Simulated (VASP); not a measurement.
Set up this calculation in VASP 6.6.1, as the native input.

- Task: single point
- Functional: PBE
- Potentials or basis: VASP PAW PBE potentials, release 64 (Si, B)
- Cutoff: 520 eV
- k mesh: 8 × 8 × 4
- Occupations: gaussian, width 0.15 eV
- Spin: no spin polarisation
- Further INCAR settings: PREC = Normal; LREAL = Auto; ALGO = Fast; EDIFF = 1e-05

The structure of SiB lies in POSCAR:

```
SiB
1.0
    6.3615020000      0.0000000000      0.0000000000
   -1.5903760000      2.7546110000      0.0000000000
    0.0000000000      0.0000000000      5.8424900000
Si B
4 4
Direct
    0.3333335000      0.3333330000      0.5175050000
    0.8333335000      0.3333330000      0.5175050000
    0.1666665000      0.6666670000      0.0175050000
    0.6666665000      0.6666670000      0.0175050000
    0.3333335000      0.3333330000      0.8574730000
    0.8333335000      0.3333330000      0.8574730000
    0.1666665000      0.6666670000      0.3574730000
    0.6666665000      0.6666670000      0.3574730000
```

The cell was built by a generator and needn't be a form met in nature.

One way to write it, as run:

INCAR

```
PREC = Normal
ENCUT = 520
EDIFF = 1E-5
ISMEAR = 0
SIGMA = 0.15
LREAL = Auto
LASPH = T
NELM = 80
ALGO = Fast
ISIF = 2
LWAVE = F
LCHARG = F
GGA = PE
```

KPOINTS

```
regular mesh
0
Gamma
  8 8 4
```

Potentials or basis: VASP PAW PBE potentials, release 64 (Si, B).

The run is started by

```bash
$ cat potpaw_PBE.64/Si/POTCAR potpaw_PBE.64/B/POTCAR > POTCAR
$ mpirun -np 1 vasp_std > vasp.out
```

Results of the run:

```json
{"Pressure": "0.0 GPa", "Largest force": "0.056 eV/Å", "Band gap on the k mesh": "none (metal or under the smearing width)"}
```

It took 55 s on 1 thread of Intel(R) Xeon(R) Platinum 8488C (Sapphire Rapids), on a shared host, peak memory 0.21 GiB.

A closer look at the VASP input:

There is a warning in the output of the VASP run above:

```
You have a (more or less) 'small supercell' and for smaller cells
it is recommended to use the reciprocal-space projection scheme!
The real-space optimization is not efficient for small cells and it
is also less accurate ...
Therefore, set LREAL=.FALSE. in the INCAR file.
```

LREAL = Auto evaluates the projectors on a real-space grid. That approximation is meant to save time in large cells, and LREAL = .FALSE. avoids its error.

So the calculation was run again with this line in the INCAR, and nothing else changed:

```
LREAL = .FALSE.
```

The warning no longer appears.

|  | first run | second run |
| --- | --- | --- |
| largest force on an atom (eV/Å) | 0.056 | 0.056 |

Here the values hardly move, which could only be known by checking.

Both runs used VASP 6.6.1, the later one in a build with local bug fixes. The second took 52 s on one core of an Intel Xeon 6975P-C, on a shared host.
